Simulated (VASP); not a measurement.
# Si5Ge (P6/mmm) in VASP: further runs, part 2 of 2

VASP 6.6.1. Earlier steps stand in the parts before.

**5. Relaxation of cell and atoms, PBE**

This run uses another cell than the first one, of 18.31 Å³/atom.

INCAR reads:

```
PREC = Accurate
ENCUT = 600
EDIFF = 1E-6
ISMEAR = 0
SIGMA = 0.1
LREAL = False
LASPH = True
NELM = 60
ALGO = Normal
ISIF = 3
LWAVE = False
LCHARG = False
GGA = PE
IBRION = 2
NSW = 90
EDIFFG = -0.04
```

KPOINTS reads:

```
regular mesh
0
Gamma
  6 6 4
```

POSCAR reads:

```
Si5Ge
1.0
    4.6946133100      0.0000000000      0.0000000000
   -2.3473066500      4.0656543800      0.0000000000
    0.0000000000      0.0000000000      5.7572929000
Si Ge
5 1
Direct
    0.0000000000      0.0000000000      0.0000000000
    0.3333333300      0.6666666700      0.2753366800
    0.6666666700      0.3333333300      0.2753366800
    0.6666666700      0.3333333300      0.7246633200
    0.3333333300      0.6666666700      0.7246633200
    0.0000000000      0.0000000000      0.5000000000
```

The run is started by

```
$ cat potpaw_PBE.64/Si/POTCAR potpaw_PBE.64/Ge_d/POTCAR > POTCAR
$ mpirun -np 1 vasp_std > vasp.out
```

Run time: 17 min. Hardware: 1 thread of Intel Xeon 8259CL, shared host; peak memory 0.31 GiB.

The run converged. Its results:

```
Free energy                           : -28.7750 eV
Relaxed volume                        : 15.66 Å³/atom
Relaxed cell                          : a = 4.503 Å, b = 4.503 Å, c = 5.350 Å, α = 90.00°, β = 90.00°, γ = 120.00°
Space group after relaxing (to 0.1 Å) : P6/mmm (No. 191)
Energy gained by relaxing             : 122.1 meV/atom
Ionic steps                           : 20
Pressure after relaxing               : 0.0 GPa
Largest force after relaxing          : 0.016 eV/Å
```

Forces on the atoms (eV/Å):
```
Si   0.000  0.000  0.000
Si   0.000  0.000 -0.016
Si   0.000  0.000 -0.016
Si   0.000  0.000  0.016
Si   0.000  0.000  0.016
Ge   0.000  0.000  0.000
```

Stress tensor (GPa, compression positive):
```
 0.05  0.00  0.00
 0.00  0.05  0.00
 0.00  0.00 -0.09
```

Step by step:
| step | energy change (eV) | largest force (eV/Å) | pressure (GPa) | volume (Å³) |
| --- | --- | --- | --- | --- |
| 1 | 0.0000 | 0.2096 | -8.37 | 109.89 |
| 2 | -0.4843 | 0.8287 | 0.38 | 95.33 |
| 3 | -0.4843 | 0.8324 | 0.49 | 95.26 |
| 4 | -0.5917 | 0.5160 | 0.73 | 93.81 |
| 5 | -0.6413 | 0.1314 | 1.95 | 91.78 |
| 6 | -0.6695 | 0.1315 | -0.84 | 94.61 |
| 7 | -0.6705 | 0.1284 | -0.52 | 94.18 |
| 8 | -0.6771 | 0.1637 | -0.26 | 93.90 |
| 9 | -0.6967 | 0.2255 | 0.58 | 93.08 |
| 10 | -0.6443 | 0.2191 | 2.99 | 91.44 |
| 11 | -0.6995 | 0.1793 | 0.87 | 92.83 |
| 12 | -0.7007 | 0.1693 | 0.90 | 92.80 |
| 13 | -0.7037 | 0.1363 | 1.00 | 92.74 |
| 14 | -0.7071 | 0.0614 | 1.20 | 92.61 |
| 15 | -0.7074 | 0.0256 | 1.31 | 92.56 |
| 16 | -0.7107 | 0.0236 | 1.17 | 92.65 |
| 17 | -0.7190 | 0.0219 | 0.89 | 92.94 |
| 18 | -0.7298 | 0.0253 | 0.36 | 93.52 |
| 19 | -0.7253 | 0.0192 | -0.56 | 94.67 |
| 20 | -0.7326 | 0.0160 | 0.01 | 93.95 |

Final structure:
```
Si Ge
1.0
     4.50318    0.00000    0.00000
    -2.25159    3.89987    0.00000
     0.00000    0.00000    5.34954
Si Ge
5 1
Cartesian
  0.0000 0.0000 0.0000
  0.0000 2.5999 1.2627
  2.2516 1.3000 1.2627
  2.2516 1.3000 4.0868
  0.0000 2.5999 4.0868
  0.0000 0.0000 2.6748
```

Levels at points of the mesh, in eV from the Fermi level:
```
           k point  band 13  band 14  band 15  band 16  band 17  band 18  band 19  band 20  band 21
(0.00, 0.00, 0.00)    -3.85    -3.85    -0.68    -0.68    -0.51    -0.41    -0.35     0.47     1.01
(0.50, 0.00, 0.00)    -5.51    -2.25    -2.06    -1.93    -0.46     1.92     2.15     2.62     3.12
(0.00, 0.00, 0.50)    -3.14    -2.77    -2.77    -2.56    -2.42    -2.42    -2.36    -2.36    -1.88
(0.50, 0.00, 0.50)    -4.72    -0.41    -0.33    -0.28     0.13     2.49     2.93     3.16     3.34
```

Caveat: the highest band isn't always empty, so the run may have too few bands.

**6. Relaxation of cell and atoms, PBE**

INCAR reads:

```
SYSTEM = Si5Ge
ALGO = Normal ; EDIFF = 1E-7
EDIFFG = -0.01 ; ENCUT = 600
GGA = PE ; IBRION = 2
ISIF = 3 ; ISMEAR = 0
LASPH = .True. ; LCHARG = .False.
LREAL = .False. ; LWAVE = .False.
NELM = 60 ; NSW = 100
PREC = Accurate ; SIGMA = 0.1
```

KPOINTS reads:

```
k-points
0
Gamma
  12 12 8
  0 0 0
```

POSCAR reads:

```
Si5Ge
1.0
    4.5028541705      0.0000000000      0.0000000000
   -2.2514270853      3.8995861012      0.0000000000
    0.0000000000      0.0000000000      5.3479582991
Si Ge
5 1
Direct
    0.0000000000      0.0000000000      0.0000000000
    0.3333333333      0.6666666667      0.2352157007
    0.6666666667      0.3333333333      0.2352157007
    0.6666666667      0.3333333333      0.7647842993
    0.3333333333      0.6666666667      0.7647842993
    0.0000000000      0.0000000000      0.5000000000
```

Potentials or basis: VASP PAW PBE potentials, release 64 (Si, Ge_d).

The run is started by

```
$ cat potpaw_PBE.64/Si/POTCAR potpaw_PBE.64/Ge_d/POTCAR > POTCAR
$ mpirun -np 1 vasp_std > vasp.out
```

It took 19 min on 1 thread of Intel Xeon 8259CL, shared host; peak memory 0.39 GiB.

Results (log left out):

- Free energy: -28.6806 eV
- Relaxed volume: 15.58 Å³/atom
- Relaxed cell: a = 4.472 Å, b = 4.472 Å, c = 5.398 Å, α = 90.00°, β = 90.00°, γ = 120.00°
- Space group after relaxing (to 0.1 Å): P6/mmm (No. 191)
- Energy gained by relaxing: 1.6 meV/atom
- Ionic steps: 9
- Pressure after relaxing: 0.1 GPa
- Largest force after relaxing: 0.009 eV/Å

Forces on the atoms (eV/Å):
```
Si   0.000  0.000  0.000
Si   0.000  0.000  0.009
Si   0.000  0.000  0.009
Si   0.000  0.000 -0.009
Si   0.000  0.000 -0.009
Ge   0.000  0.000  0.000
```

The path:
```csv
step,energy change (eV),largest force (eV/Å),pressure (GPa),volume (Å³)
1,0.0000,0.1595,-0.04,93.91
2,-0.0073,0.0738,-0.11,93.86
3,-0.0087,0.0454,-0.15,93.83
4,-0.0088,0.0039,-0.20,93.77
5,-0.0092,0.0257,-0.17,93.80
6,-0.0093,0.0234,-0.18,93.80
7,-0.0096,0.0199,0.07,93.51
8,-0.0096,0.0193,0.11,93.47
9,-0.0098,0.0088,0.05,93.51
```

Final structure:
```
Si Ge
1.0
     4.47220    0.00000    0.00000
    -2.23610    3.87304    0.00000
     0.00000    0.00000    5.39837
Si Ge
5 1
Direct
  0.00000 0.00000 0.00000
  0.33333 0.66667 0.23898
  0.66667 0.33333 0.23898
  0.66667 0.33333 0.76102
  0.33333 0.66667 0.76102
  0.00000 0.00000 0.50000
```

Levels at points of the mesh, in eV from the Fermi level:
```csv
k point,band 13,band 14,band 15,band 16,band 17,band 18,band 19,band 20,band 21
"(0.00, 0.00, 0.00)",-3.90,-3.90,-0.87,-0.87,-0.50,-0.39,-0.37,0.42,0.85
"(0.50, 0.00, 0.00)",-5.67,-2.34,-2.26,-1.98,-0.63,2.00,2.28,2.63,3.19
"(0.00, 0.00, 0.50)",-3.17,-2.82,-2.82,-2.81,-2.58,-2.58,-2.48,-2.48,-2.19
"(0.50, 0.00, 0.50)",-4.89,-0.62,-0.60,-0.59,-0.23,2.56,2.82,3.02,3.15
```

Caveat: the highest band isn't always empty, so the run may have too few bands.

**7. The runs side by side**

| task | cell | k mesh | cutoff (eV) | gap on the mesh (eV) | pressure (GPa) | relaxed volume (Å³/atom) | largest force (eV/Å) |
| --- | --- | --- | --- | --- | --- | --- | --- |
| single point | a = 4.503, b = 4.503, c = 5.348 Å, angles 90.0, 90.0, 120.0°, 6 atoms, atomic positions A | 6 × 6 × 4 | 520 | none | 0.0 | - | 0.03 |
| single point | a = 4.695, b = 4.695, c = 5.757 Å, angles 90.0, 90.0, 120.0°, 6 atoms, atomic positions B | 6 × 6 × 4 | 520 | none | -8.4 | - | 0.21 |
| single point | a = 4.476, b = 4.476, c = 5.393 Å, angles 90.0, 90.0, 120.0°, 6 atoms, atomic positions C | 12 × 12 × 8 | 520 | none | 0.0 | - | - |
| relaxation of cell and atoms | relaxed from a = 4.695, b = 4.695, c = 5.757 Å, angles 90.0, 90.0, 120.0°, 6 atoms, atomic positions B | 6 × 6 × 4 | 600 | - | 0.0 | 15.66 | 0.02 |
| relaxation of cell and atoms | relaxed from a = 4.503, b = 4.503, c = 5.348 Å, angles 90.0, 90.0, 120.0°, 6 atoms, atomic positions A | 12 × 12 × 8 | 600 | - | 0.1 | 15.58 | 0.01 |

Alike in all rows: level PBE; potentials or basis VASP PAW PBE potentials, release 64 (Si, Ge_d); no spin polarisation; smearing gaussian 0.1 eV.

Caveats: the highest band isn't always empty, so the run may have too few bands (at least some runs); the stress differs along the axes, from -12 to -7 GPa (at least some runs).

Absolute energies hang on the potentials; compare differences alone.

Follow-up:

There is a warning in the output of one of the VASP runs behind these results (Si5Ge, PBE, 12×12×8 mesh):

```
Your highest band is occupied at some k-points! Unless you are
performing a calculation for an insulator or semiconductor, without
unoccupied bands, you have included TOO FEW BANDS!! Please increase
the parameter NBANDS in file INCAR to ensure that the highest band
is unoccupied at all k-points. It is always recommended to include
a few unoccupied bands to accelerate the convergence of
molecular-dynamics runs (even for insulators or semiconductors),
since the presence of unoccupied bands improves wavefunction
prediction and helps to suppress 'band-crossings'.
```

With 21 bands the highest one wasn't always empty. A run without an empty band can't tell whether further states should be occupied, and if they should, its results are off.

So the calculation was run again with this line in the INCAR, and nothing else changed:

```
NBANDS = 30
```

The warning no longer appears.

|  | first run | second run |
| --- | --- | --- |
| energy per atom, σ → 0 (eV) | -4.7789 | -4.7789 |
| relaxed volume per atom (Å³) | 15.58 | 15.59 |
| relaxed length of the first cell vector (Å) | 4.472 | 4.475 |
| relaxed length of the third cell vector (Å) | 5.398 | 5.395 |

Here the values hardly move, which could only be known by checking.

Both runs used VASP 6.6.1, the later one in a build with local bug fixes. The second took 17 min on one core of an Intel Xeon Platinum 8259CL, on a shared host.
